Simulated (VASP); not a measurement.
# PmSe (F-43m) in VASP: notebook

The runs below take PmSe through single point, with LDA+U, PBE+U.

Program: VASP 6.6.1. These are calculated values, not measurements. Logs are shortened: lines on timing, memory, paths and dates and some standing lists are left out, and cuts for length are marked.

### 1 The structure

Symmetry: F-43m, No. 216, cubic system. The conventional cell has a = 6.446 Å, b = 6.446 Å, c = 6.446 Å, α = 90.00°, β = 90.00°, γ = 90.00°. Around Pm (site symmetry -43m) lie 4 Se at 2.79 Å. Se (site symmetry -43m) is surrounded by 4 Pm at 2.79 Å.

The cell comes from a database or a generator and needn't be the stable form of this composition.

### 2 Single point, LDA+U, collinear spin, antiferromagnetic start

Input file INCAR:

```
SYSTEM = PmSe
PREC     = Accurate       ! precision mode
ENCUT    = 520            ! plane-wave cutoff, eV
EDIFF    = 1E-7           ! SCF threshold, eV
ISMEAR   = 0              ! smearing method
SIGMA    = 0.05           ! smearing width, eV
LREAL    = .False.        ! projectors in reciprocal space
LASPH    = .True.         ! aspherical terms in the spheres
NELM     = 120            ! most SCF steps
ALGO     = Normal         ! electronic algorithm
ISIF     = 2              ! what is computed and relaxed
LWAVE    = .False.        ! write WAVECAR
LCHARG   = .False.        ! write CHGCAR
ISPIN    = 2              ! spin polarisation
MAGMOM   = 4 -4 0 0       ! initial moments
LORBIT   = 11             ! projections on sites
LMAXMIX  = 6              ! l up to which the mixer works
LDAU     = .True.         ! DFT+U
LDAUTYPE = 2            
LDAUL    = 3 -1           ! shell
LDAUU    = 4 0            ! U, eV
LDAUJ    = 0 0          
LDAUPRINT= 1            
GGA      = CA             ! functional
```

Input file KPOINTS:

```
Automatic mesh
0
Gamma
  5 5 5
  0 0 0
```

Input file POSCAR:

```
PmSe
1.0
    0.0000000000      3.2231904100      3.2231904100
    3.2231904100      0.0000000000      3.2231904100
    6.4463808200      6.4463808200      0.0000000000
Pm Se
2 2
Direct
    0.0000000000      0.0000000000      0.0000000000
    0.0000000000      0.0000000000      0.5000000000
    0.2500000000      0.2500000000      0.1250000000
    0.2500000000      0.2500000000      0.6250000000
```

Potentials or basis: VASP PAW PBE potentials, release 64 (Pm, Se).

Run with:

```console
$ cat potpaw_PBE.64/Pm/POTCAR potpaw_PBE.64/Se/POTCAR > POTCAR
$ mpirun -np 1 vasp_std > vasp.out
```

OUTCAR:

```text
SYSTEM = PmSe
   PREC = Accurate
   ENCUT = 520
   EDIFF = 1E-7
   ISMEAR = 0
   LREAL = .False.
   LASPH = .True.
   NELM = 120
   ISIF = 2
   ISPIN = 2
   LORBIT = 11
   GGA = CA

 ion  position               nearest neighbor table
   1  0.000  0.000  0.000-   3 2.79   4 2.79   3 2.79   3 2.79
   2  0.000  0.000  0.500-   3 2.79   4 2.79   4 2.79   4 2.79
   3  0.250  0.250  0.125-   1 2.79   1 2.79   1 2.79   2 2.79
   4  0.250  0.250  0.625-   2 2.79   2 2.79   1 2.79   2 2.79

  LATTYP: Found a trigonal (rhomboedric) cell.
 ALAT       =     7.8951718483
 COS(alpha) =     0.8333333333

  Lattice vectors:

 A1 = (   6.4463808200,   3.2231904100,  -3.2231904100)
 A2 = (   3.2231904100,   3.2231904100,  -6.4463808200)
 A3 = (   3.2231904100,   6.4463808200,  -3.2231904100)

Analysis of symmetry for initial positions (statically):
=====================================================================
 Subroutine PRICEL returns following result:

  LATTYP: Found a face centered cubic cell.
 ALAT       =     6.4463808200
[... 12 lines left out ...]
 Subroutine GETGRP returns: Found  6 space group operations
 (whereof  6 operations were pure point group operations)
 out of a pool of 12 trial point group operations.

The static configuration has the point symmetry C_3v.

Analysis of symmetry for dynamics (positions and initial velocities):
=====================================================================
 Subroutine PRICEL returns following result:

  LATTYP: Found a face centered cubic cell.
 ALAT       =     6.4463808200
[... 12 lines left out ...]
 Subroutine GETGRP returns: Found  6 space group operations
 (whereof  6 operations were pure point group operations)
 out of a pool of 12 trial point group operations.

The dynamic configuration has the point symmetry C_3v.

Analysis of structural, dynamic, and magnetic symmetry:
=====================================================================
 Subroutine PRICEL returns following result:

  LATTYP: Found a face centered cubic cell.
 ALAT       =     6.4463808200
[... 12 lines left out ...]
 Subroutine GETGRP returns: Found  6 space group operations
 (whereof  6 operations were pure point group operations)
 out of a pool of 12 trial point group operations.

The overall configuration has the point symmetry C_3v.

 Subroutine INISYM returns: Found  6 space group operations
 (whereof  6 operations are pure point group operations),
 and found     2 'primitive' translations

----------------------------------------------------------------------------------------

                                     Primitive cell

[... 188 lines left out ...]
 -0.0000  0.0038 -0.0000 -0.0000 -0.0000 -0.0000  0.0000
  0.0000 -0.0000  0.0019 -0.0001  0.0001 -0.0000  0.0000
 -0.0000 -0.0000 -0.0001  0.0020 -0.0001  0.0000  0.0000
 -0.0000 -0.0000  0.0001 -0.0001  0.0019  0.0000 -0.0000
 -0.0001 -0.0000 -0.0000  0.0000  0.0000  0.0019 -0.0001
  0.0001  0.0000  0.0000  0.0000 -0.0000 -0.0001  0.0020

spin component  2

  0.5729 -0.0292 -0.2687  0.1381  0.1137  0.1302 -0.3151
 -0.0292  0.8051 -0.0226 -0.0369 -0.0226  0.0000  0.0292
 -0.2687 -0.0226  0.7116  0.2935 -0.0484  0.0728 -0.1137
  0.1381 -0.0369  0.2935  0.3647  0.2935 -0.0000 -0.1381
  0.1137 -0.0226 -0.0484  0.2935  0.7116 -0.0728  0.2687
  0.1302  0.0000  0.0728 -0.0000 -0.0728  0.9198  0.1302
 -0.3151  0.0292 -0.1137 -0.1381  0.2687  0.1302  0.5729

 occupancies and eigenvectors

  o =  0.0018  v =  0.4561  0.0388  0.3533  0.5769  0.3533 -0.0000 -0.4561  0.0000  0.0000  0.0000  0.0000  0.0000  0.0000  0.0000      0.0000  0.0000  0.0000  0.0000  0.0000  0.0000  0.0000  0.0000  0.0000  0.0000  0.0000  0.0000  0.0000  0.0000
  o =  0.0018  v = -0.3536  0.0000  0.4564  0.0000 -0.4564 -0.5774 -0.3536  0.0000  0.0000  0.0000  0.0000  0.0000  0.0000  0.0000      0.0000  0.0000  0.0000  0.0000  0.0000  0.0000  0.0000  0.0000  0.0000  0.0000  0.0000  0.0000  0.0000  0.0000
  o =  0.0019  v =  0.1147  0.0000  0.5057 -0.0064 -0.5147  0.6755  0.0996  0.0000  0.0000  0.0000  0.0000  0.0000  0.0000  0.0000      0.0000  0.0000  0.0000  0.0000  0.0000  0.0000  0.0000  0.0000  0.0000  0.0000  0.0000  0.0000  0.0000  0.0000
  o =  0.0019  v =  0.5380  0.0000 -0.3292 -0.4586 -0.3149 -0.0094 -0.5410  0.0000  0.0000  0.0000  0.0000  0.0000  0.0000  0.0000      0.0000  0.0000  0.0000  0.0000  0.0000  0.0000  0.0000  0.0000  0.0000  0.0000  0.0000  0.0000  0.0000  0.0000
  o =  0.0021  v =  0.4781 -0.0000 -0.1568  0.3907 -0.4456 -0.3741  0.5056  0.0000  0.0000  0.0000  0.0000  0.0000  0.0000  0.0000      0.0000  0.0000  0.0000  0.0000  0.0000  0.0000  0.0000  0.0000  0.0000  0.0000  0.0000  0.0000  0.0000  0.0000
  o =  0.0021  v = -0.3681 -0.0000 -0.5272  0.5511 -0.3225  0.2652 -0.3293  0.0000  0.0000  0.0000  0.0000  0.0000  0.0000  0.0000      0.0000  0.0000  0.0000  0.0000  0.0000  0.0000  0.0000  0.0000  0.0000  0.0000  0.0000  0.0000  0.0000  0.0000
  o =  0.0029  v =  0.0000  0.0000  0.0000  0.0000  0.0000  0.0000  0.0000 -0.5035 -0.0000 -0.1724 -0.2698  0.4432  0.2106 -0.6350      0.0000  0.0000  0.0000  0.0000  0.0000  0.0000  0.0000  0.0000  0.0000  0.0000  0.0000  0.0000  0.0000  0.0000
  o =  0.0029  v =  0.0000  0.0000  0.0000  0.0000  0.0000  0.0000  0.0000  0.3881 -0.0000  0.4825 -0.7373  0.2573 -0.0771  0.0286      0.0000  0.0000  0.0000  0.0000  0.0000  0.0000  0.0000  0.0000  0.0000  0.0000  0.0000  0.0000  0.0000  0.0000
  o =  0.0038  v = -0.0177  0.9992 -0.0137 -0.0224 -0.0137 -0.0000  0.0177  0.0000  0.0000  0.0000  0.0000  0.0000  0.0000  0.0000      0.0000  0.0000  0.0000  0.0000  0.0000  0.0000  0.0000  0.0000  0.0000  0.0000  0.0000  0.0000  0.0000  0.0000
  o =  0.7800  v =  0.0000  0.0000  0.0000  0.0000  0.0000  0.0000  0.0000 -0.1670 -0.9306 -0.1294 -0.2113 -0.1294 -0.0000  0.1670      0.0000  0.0000  0.0000  0.0000  0.0000  0.0000  0.0000  0.0000  0.0000  0.0000  0.0000  0.0000  0.0000  0.0000
  o =  0.9642  v =  0.0000  0.0000  0.0000  0.0000  0.0000  0.0000  0.0000  0.3536  0.0000 -0.4564 -0.0000  0.4564  0.5774  0.3536      0.0000  0.0000  0.0000  0.0000  0.0000  0.0000  0.0000  0.0000  0.0000  0.0000  0.0000  0.0000  0.0000  0.0000
  o =  0.9677  v =  0.0000  0.0000  0.0000  0.0000  0.0000  0.0000  0.0000 -0.4248  0.3660 -0.3290 -0.5373 -0.3290 -0.0000  0.4248      0.0000  0.0000  0.0000  0.0000  0.0000  0.0000  0.0000  0.0000  0.0000  0.0000  0.0000  0.0000  0.0000  0.0000
  o =  0.9705  v =  0.0000  0.0000  0.0000  0.0000  0.0000  0.0000  0.0000 -0.0448 -0.0000  0.3890 -0.0185 -0.4665  0.7824 -0.1283      0.0000  0.0000  0.0000  0.0000  0.0000  0.0000  0.0000  0.0000  0.0000  0.0000  0.0000  0.0000  0.0000  0.0000
  o =  0.9705  v =  0.0000  0.0000  0.0000  0.0000  0.0000  0.0000  0.0000 -0.5104  0.0000  0.5027  0.2234  0.4318  0.0649  0.4961      0.0000  0.0000  0.0000  0.0000  0.0000  0.0000  0.0000  0.0000  0.0000  0.0000  0.0000  0.0000  0.0000  0.0000

 number of electron      42.0000002 magnetization      -0.0000000

 Free energy of the ion-electron system (eV)
  ---------------------------------------------------
  ext. energy  EPLUGINS =         0.00000000
  ---------------------------------------------------
  free energy    TOTEN  =       -28.26772665 eV

  energy without entropy =      -28.26414942  energy(sigma->0) =      -28.26593803

 E-fermi :   4.4135     XC(G=0):  -8.9917

 val. band max:        4.3723956218   @ k =  -0.4000   0.4000   0.0000
 cond. band min:       4.4469362126   @ k =  -0.4000   0.4000   0.0000
 fundamental gap:      0.0745405907
 Fermi energy:         4.4134999091

 spin component 1

 k-point     1 :       0.0000    0.0000    0.0000
  band No.  band energies     occupation
      1     -33.7041      1.00000
      2     -31.7313      1.00000
      3     -14.8126      1.00000
      4     -14.3924      1.00000
      5     -14.3924      1.00000
      6     -13.4334      1.00000
[... 521 lines left out ...]
     24       6.4052      0.00000
     25       6.5538      0.00000
 Fermi energy:         4.4134999091

 spin component 2

 k-point     1 :       0.0000    0.0000    0.0000
  band No.  band energies     occupation
      1     -33.7041      1.00000
      2     -31.7313      1.00000
      3     -14.8126      1.00000
      4     -14.3924      1.00000
      5     -14.3924      1.00000
      6     -13.4334      1.00000
[... 521 lines left out ...]
     24       6.4052      0.00000
     25       6.5537      0.00000

------------------------ aborting loop because EDIFF is reached ----------------------------------------

  FORCE on cell =-STRESS in cart. coord.  units (eV):
  Direction    XX          YY          ZZ          XY          YZ          ZX
  --------------------------------------------------------------------------------------
  -------------------------------------------------------------------------------------
  Total        4.0109859      4.0109859      4.0109859      0.0639231     -0.0639231     -0.0639231
  in kB       47.9781873     47.9781873     47.9781873      0.7646285     -0.7646285     -0.7646285
  external PRESSURE =      47.9781873 kB  Pullay stress =       0.0000000 kB

 VOLUME and BASIS-vectors are now :
 -----------------------------------------------------------------------------
  energy-cutoff  :      520.00
  volume of cell :      133.94
      direct lattice vectors                 reciprocal lattice vectors
     0.000000000  3.223190410  3.223190410    -0.155125803  0.155125803  0.155125803
     3.223190410  0.000000000  3.223190410     0.155125803 -0.155125803  0.155125803
     6.446380820  6.446380820  0.000000000     0.077562901  0.077562901 -0.077562901

 POSITION                                       TOTAL-FORCE (eV/Angst)
 -----------------------------------------------------------------------------------
      0.00000      0.00000      0.00000         0.019874      0.019874     -0.019874
      3.22319      3.22319      0.00000         0.019874      0.019874     -0.019874
      1.61160      1.61160      1.61160        -0.019874     -0.019874      0.019874
      4.83479      4.83479      1.61160        -0.019874     -0.019874      0.019874
 -----------------------------------------------------------------------------------
    total drift:                                0.000197      0.000197     -0.000197

  FREE ENERGIE OF THE ION-ELECTRON SYSTEM (eV)
  ---------------------------------------------------
  free  energy   TOTEN  =       -28.2677266460 eV

  energy  without entropy=      -28.2641494180  energy(sigma->0) =      -28.26593803

 total charge

# of ion       s       p       d       f       tot
--------------------------------------------------
    1        2.008   5.533   0.377   4.664  12.582
    2        2.008   5.533   0.377   4.664  12.582
    3        1.451   2.515   0.016   0.000   3.982
    4        1.451   2.515   0.016   0.000   3.982
--------------------------------------------------
tot          6.916  16.096   0.786   9.329  33.128

 magnetization (x)

# of ion       s       p       d       f       tot
--------------------------------------------------
    1       -0.007   0.010   0.044   4.634   4.681
    2        0.007  -0.010  -0.044  -4.634  -4.681
    3       -0.002  -0.017   0.004   0.000  -0.015
    4        0.002   0.017  -0.004   0.000   0.015
--------------------------------------------------
tot          0.000   0.000   0.000   0.000   0.000
```

Run time: 13 min. Hardware: 1 thread of Intel Xeon Platinum 8375C at 2.90GHz (Ice Lake), shared host; peak memory 0.31 GiB.

Results:

```yaml
Free_energy: -28.2677 eV
Pressure: 4.8 GPa
Band_gap_on_the_k_mesh: 0.07 eV
Net_moment: 0.00 μB per cell
Site_moments: Pm +4.68, -4.68; Se -0.01, +0.01 μB
Valence_electrons_inside_the_program's_atomic_spheres: Pm 12.58; Se 3.98
```

Stress tensor (GPa, compression positive):
```
 4.80  0.08 -0.08
 0.08  4.80 -0.08
-0.08 -0.08  4.80
```

Eigenvalues of the final occupation matrices:
```
    site  spin  trace                         eigenvalues
site 1 f     1   4.66  0.00 0.00 0.78 0.96 0.97 0.97 0.97
site 1 f     2   0.02  0.00 0.00 0.00 0.00 0.00 0.00 0.00
site 2 f     1   0.02  0.00 0.00 0.00 0.00 0.00 0.00 0.00
site 2 f     2   4.66  0.00 0.00 0.78 0.96 0.97 0.97 0.97
```

Caveat: the magnetic or orbital state may not be the lowest; the PAW data sets were made with another functional, which shifts forces and pressure a little; spin-orbit coupling is left out, which moves the levels of the heavy elements; an odd mesh through Γ misses points on the zone boundary, where band edges often lie.

### 3 Single point, LDA+U, collinear spin, zero start

This run uses another cell than the first one: it holds 2 atoms, not 4.

Input file INCAR:

```
ALGO = Normal
EDIFF = 1E-7
ENCUT = 520
GGA = CA
ISIF = 2
ISMEAR = 0
ISPIN = 2
LASPH = True
LCHARG = True
LDAU = True
LDAUJ = 0 0
LDAUL = 3 -1
LDAUPRINT = 1
LDAUTYPE = 2
LDAUU = 4 0
LELF = True
LMAXMIX = 6
LORBIT = 11
LREAL = False
LVHAR = True
LWAVE = False
MAGMOM = 0 0
NELM = 100
PREC = Accurate
SIGMA = 0.05
```

Input file KPOINTS:

```
k-points
0
Gamma
  5 5 5
```

Input file POSCAR:

```
PmSe
1.0
    0.0000000000      3.2231904100      3.2231904100
    3.2231904100      0.0000000000      3.2231904100
    3.2231904100      3.2231904100      0.0000000000
Pm Se
1 1
Direct
    0.0000000000      0.0000000000      0.0000000000
    0.2500000000      0.2500000000      0.2500000000
```

Potentials or basis: VASP PAW PBE potentials, release 64 (Pm, Se).

Run with:

```console
$ cat potpaw_PBE.64/Pm/POTCAR potpaw_PBE.64/Se/POTCAR > POTCAR
$ mpirun -np 1 vasp_std > vasp.out
```

OUTCAR:

```text
EDIFF = 1E-7
   ENCUT = 520
   GGA = CA
   ISIF = 2
   ISMEAR = 0
   ISPIN = 2
   LASPH = True
   LORBIT = 11
   LREAL = False
   NELM = 100
   PREC = Accurate

 ion  position               nearest neighbor table
   1  0.000  0.000  0.000-   2 2.79   2 2.79   2 2.79   2 2.79
   2  0.250  0.250  0.250-   1 2.79   1 2.79   1 2.79   1 2.79

  LATTYP: Found a face centered cubic cell.
 ALAT       =     6.4463808200

  Lattice vectors:
[... 596 lines left out ...]
  external PRESSURE =      20.7627289 kB  Pullay stress =       0.0000000 kB

 VOLUME and BASIS-vectors are now :
 -----------------------------------------------------------------------------
  energy-cutoff  :      520.00
  volume of cell :       66.97
      direct lattice vectors                 reciprocal lattice vectors
     0.000000000  3.223190410  3.223190410    -0.155125803  0.155125803  0.155125803
     3.223190410  0.000000000  3.223190410     0.155125803 -0.155125803  0.155125803
     3.223190410  3.223190410  0.000000000     0.155125803  0.155125803 -0.155125803

 POSITION                                       TOTAL-FORCE (eV/Angst)
 -----------------------------------------------------------------------------------
      0.00000      0.00000      0.00000         0.000000      0.000000      0.000000
      1.61160      1.61160      1.61160        -0.000000     -0.000000     -0.000000
 -----------------------------------------------------------------------------------
    total drift:                                0.000000      0.000000      0.000000

  FREE ENERGIE OF THE ION-ELECTRON SYSTEM (eV)
  ---------------------------------------------------
  free  energy   TOTEN  =       -13.7998752119 eV

  energy  without entropy=      -13.7882438634  energy(sigma->0) =      -13.79405954

 total charge

# of ion       s       p       d       f       tot
--------------------------------------------------
    1        2.002   5.550   0.508   4.328  12.388
    2        1.449   2.492   0.025   0.000   3.965
--------------------------------------------------
tot          3.451   8.042   0.532   4.328  16.353

 magnetization (x)

# of ion       s       p       d       f       tot
--------------------------------------------------
    1        0.007  -0.014  -0.136  -4.289  -4.432
    2        0.005   0.052  -0.015   0.000   0.042
--------------------------------------------------
tot          0.012   0.037  -0.151  -4.289  -4.390
```

OSZICAR:

```text
N       E                     dE             d eps       ncg     rms          rms(c)
DAV:   1     0.198471231357E+03    0.19847E+03   -0.85125E+03   560   0.188E+03
[... 20 lines left out ...]
DAV:  22    -0.137998756720E+02    0.11219E-03   -0.53068E-04   912   0.324E-01    0.111E-01
DAV:  23    -0.137998691855E+02    0.64864E-05   -0.10216E-04   980   0.746E-02    0.280E-02
DAV:  24    -0.137998715195E+02   -0.23340E-05   -0.26942E-05   882   0.380E-02    0.168E-02
DAV:  25    -0.137998742483E+02   -0.27288E-05   -0.93267E-06   960   0.704E-02    0.128E-02
DAV:  26    -0.137998750143E+02   -0.76601E-06   -0.24651E-06   930   0.119E-02    0.661E-03
DAV:  27    -0.137998751958E+02   -0.18141E-06   -0.55131E-07   604   0.573E-03    0.297E-03
DAV:  28    -0.137998752119E+02   -0.16151E-07   -0.17400E-07   520   0.536E-03
   1 F= -.13799875E+02 E0= -.13794060E+02  d E =-.116313E-01  mag=    -4.8667
```

Wall time 85 s (1 thread of Intel Xeon Platinum 8375C at 2.90GHz (Ice Lake), shared host); peak memory 0.19 GiB.

Results:

| Property | Result |
| --- | --- |
| Free energy | -13.7999 eV |
| Pressure | 2.1 GPa |
| Band gap on the k mesh | none (metal or under the smearing width) |
| Net moment | -4.87 μB per cell |
| Site moments | Pm -4.43; Se +0.04 μB |
| Valence electrons inside the program's atomic spheres | Pm 12.39; Se 3.96 |

Eigenvalues of the final occupation matrices:
```
    site  spin  trace                         eigenvalues
site 1 f     1   0.02  0.00 0.00 0.00 0.00 0.00 0.00 0.01
site 1 f     2   4.31  0.14 0.14 0.14 0.97 0.98 0.98 0.98
```

Caveat: the magnetic or orbital state may not be the lowest; the PAW data sets were made with another functional, which shifts forces and pressure a little; spin-orbit coupling is left out, which moves the levels of the heavy elements.

### 4 Single point, LDA+U, collinear spin, random start

This run uses another cell than the first one: it holds 2 atoms, not 4.

Input file INCAR:

```
PREC = Accurate ; ENCUT = 520
EDIFF = 1E-7 ; ISMEAR = 0
SIGMA = 0.05 ; LREAL = False
LASPH = True ; NELM = 100
ALGO = Normal ; ISIF = 2
LWAVE = False ; LCHARG = False
ISPIN = 2 ; MAGMOM = -0.13 0
LORBIT = 11 ; LMAXMIX = 6
LDAU = True ; LDAUTYPE = 2
LDAUL = 3 -1 ; LDAUU = 4 0
LDAUJ = 0 0 ; LDAUPRINT = 1
GGA = CA ; NBANDS = 22
```

Input file KPOINTS:

```
regular mesh
0
Gamma
  5 5 5
```

POSCAR is that of step 3.

Run with:

```console
$ cat potpaw_PBE.64/Pm/POTCAR potpaw_PBE.64/Se/POTCAR > POTCAR
$ mpirun -np 1 vasp_std > vasp.out
```

It took 2.4 min on 1 thread of Intel Xeon Platinum 8375C at 2.90GHz (Ice Lake), shared host; peak memory 0.2 GiB.

It converged, with:

- Free energy: -9.3200 eV
- Pressure: 1.7 GPa
- Band gap on the k mesh: none (metal or under the smearing width)
- Net moment: -0.93 μB per cell
- Site moments: Pm -0.75; Se +0.02 μB
- Valence electrons inside the program's atomic spheres: Pm 12.44; Se 3.96

Levels at points of the mesh, in eV from the Fermi level:
Spin up:
```tsv
k point	band 9	band 10	band 11	band 12	band 13	band 14
(0.00, 0.00, 0.00)	-0.17	-0.02	-0.02	-0.02	1.82	1.82
```
Spin down:
| k point | band 7 | band 8 | band 9 | band 10 | band 11 | band 12 | band 13 | band 14 | band 15 | band 16 |
| --- | --- | --- | --- | --- | --- | --- | --- | --- | --- | --- |
| (0.00, 0.00, 0.00) | -4.04 | -4.04 | -1.81 | 0.02 | 0.02 | 0.02 | 0.12 | 1.82 | 1.82 | 2.35 |

Eigenvalues of the final occupation matrices:
| site | spin | trace | eigenvalues |
| --- | --- | --- | --- |
| site 1 f | 1 | 1.88 | 0.00 0.00 0.00 0.01 0.62 0.62 0.62 |
| site 1 f | 2 | 2.57 | 0.00 0.00 0.00 0.54 0.54 0.54 0.94 |

Caveat: the magnetic or orbital state may not be the lowest; the PAW data sets were made with another functional, which shifts forces and pressure a little; spin-orbit coupling is left out, which moves the levels of the heavy elements.

(Continued in part 2 of 2.)

Refining the calculation:

The output of one of the VASP runs behind these results (PmSe, LDA+U, 5×5×5 mesh) holds a warning:

```
Your highest band is occupied at some k-points! Unless you are
performing a calculation for an insulator or semiconductor, without
unoccupied bands, you have included TOO FEW BANDS!! Please increase
the parameter NBANDS in file INCAR to ensure that the highest band
is unoccupied at all k-points. It is always recommended to include
a few unoccupied bands to accelerate the convergence of
molecular-dynamics runs (even for insulators or semiconductors),
since the presence of unoccupied bands improves wavefunction
prediction and helps to suppress 'band-crossings'.
```

With 14 bands the highest one wasn't always empty. A run without an empty band can't tell whether further states should be occupied, and if they should, its results are off.

The run was repeated with this line in the INCAR, and nothing else changed:

```
NBANDS = 20
```

The warning no longer appears.

|  | first run | second run |
| --- | --- | --- |
| energy per atom, σ → 0 (eV) | -6.8970 | -6.7669 |
| pressure (GPa) | 2.08 | 2.55 |
| size of the cell's net moment (μB) | 4.87 | 4.91 |

With the change the energy per atom rises by 0.1301 eV and the pressure rises by 0.47 GPa. The second run ends at a higher free energy than the first, so it may have settled in another state. The other settings and the input cell are as before, and weren't tested.

Both runs used VASP 6.6.1, the later one in a build with local bug fixes that don't change this comparison. The second took 48 s on one core of an Intel Xeon 6975P-C, on a shared host.
